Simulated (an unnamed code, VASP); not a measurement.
# One calculation of KEu3, two programs

File INCAR:

```
SYSTEM = KEu3
  PREC = Accurate
  ENCUT = 520
  EDIFF = 1E-6
  ISMEAR = -1
  SIGMA = 0.15
  LREAL = .FALSE.
  LASPH = .TRUE.
  NELM = 150
  ALGO = Normal
  ISIF = 2
  LWAVE = .FALSE.
  LCHARG = .FALSE.
  ISPIN = 2
  MAGMOM = 0 7 7 7
  LORBIT = 11
  LMAXMIX = 6
  GGA = RP
  NBANDS = 42
```

The input KPOINTS:

```
Automatic mesh
0
G
  4 4 4
  0 0 0
```

The input POSCAR:

```
KEu3
1.0
    5.8850400000      0.0000000000      0.0000000000
    0.0000000000      5.8850400000      0.0000000000
    0.0000000000      0.0000000000      5.8850400000
K Eu
1 3
Direct
    0.0000000000      0.0000000000      0.0000000000
    0.0000000000      0.5000000000      0.5000000000
    0.5000000000      0.0000000000      0.5000000000
    0.5000000000      0.5000000000      0.0000000000
```

Input for the unnamed code:

```yaml
crystal:
  lattice:
    - [5.88504, 0.0, 0.0]
    - [0.0, 5.88504, 0.0]
    - [0.0, 0.0, 5.88504]
  atoms:
    - { symbol: K, position: [0.0, 0.0, 0.0] }
    - { symbol: Eu, position: [0.0, 0.5, 0.5] }
    - { symbol: Eu, position: [0.5, 0.0, 0.5] }
    - { symbol: Eu, position: [0.5, 0.5, 0.0] }
basis:
  ecutwfc: 420.0
kpoints:
  mp_grid:
    grid: [4, 4, 4]
hamiltonian:
  xc: rpbe
magnetization:
  spin_polarized: true
  per_species:
    Eu: 7.0
scf:
  occupations:
    method: fermi_dirac
    width: 0.15
```

Alike in both runs: task single point; functional RPBE; k mesh 4 × 4 × 4; occupations fermi-dirac, width 0.15 eV; collinear spin.

|  | VASP | unnamed code |
| --- | --- | --- |
| version | VASP 6.6.1 | unnamed code |
| potentials or method | VASP PAW PBE potentials, release 64 (K_sv, Eu), cutoff 520 eV | plane waves, PAW |
| valence electrons in the cell | 60 | 60 |

```tsv
	VASP	unnamed code	unnamed code less VASP
net moment per atom (μB)	5.55	5.71	+0.160
size of the moment on the site where the two differ most (μB)	6.70	7.23	+0.525
```

The net moments are unlike, so the other rows may belong to different states. VASP's potentials were made for PBE, not for RPBE. Site moments also hang on the region over which each program counts them.

Neither program's run includes spin-orbit coupling. Noted on VASP's run: too few bands were computed for a metal, which may touch its energy and stress.

A closer look at the VASP input:

The output of the VASP run above holds a warning:

```
Your highest band is occupied at some k-points! Unless you are
performing a calculation for an insulator or semiconductor, without
unoccupied bands, you have included TOO FEW BANDS!! Please increase
the parameter NBANDS in file INCAR to ensure that the highest band
is unoccupied at all k-points. It is always recommended to include
a few unoccupied bands to accelerate the convergence of
molecular-dynamics runs (even for insulators or semiconductors),
since the presence of unoccupied bands improves wavefunction
prediction and helps to suppress 'band-crossings'.
```

With 42 bands the highest one wasn't always empty. A run without an empty band can't tell whether further states should be occupied, and if they should, its results are off.

The run was repeated with this line in the INCAR, all else as before:

```
NBANDS = 59
```

The warning no longer appears.

|  | first run | second run |
| --- | --- | --- |
| energy per atom, σ → 0 (eV) | -8.4840 | -8.4807 |
| size of the cell's net moment (μB) | 22.20 | 22.82 |

With the change the net moment rises by 0.62 μB and the energy per atom rises by 0.0033 eV. As far as this setting goes, the second run's values are the better ones. The other settings and the input cell are as before, and weren't tested.

Both runs used VASP 6.6.1, the later one in a build with local bug fixes that don't change this comparison.

The unnamed-code run was driven by a Python script, started with `python terms_keu3.py`.
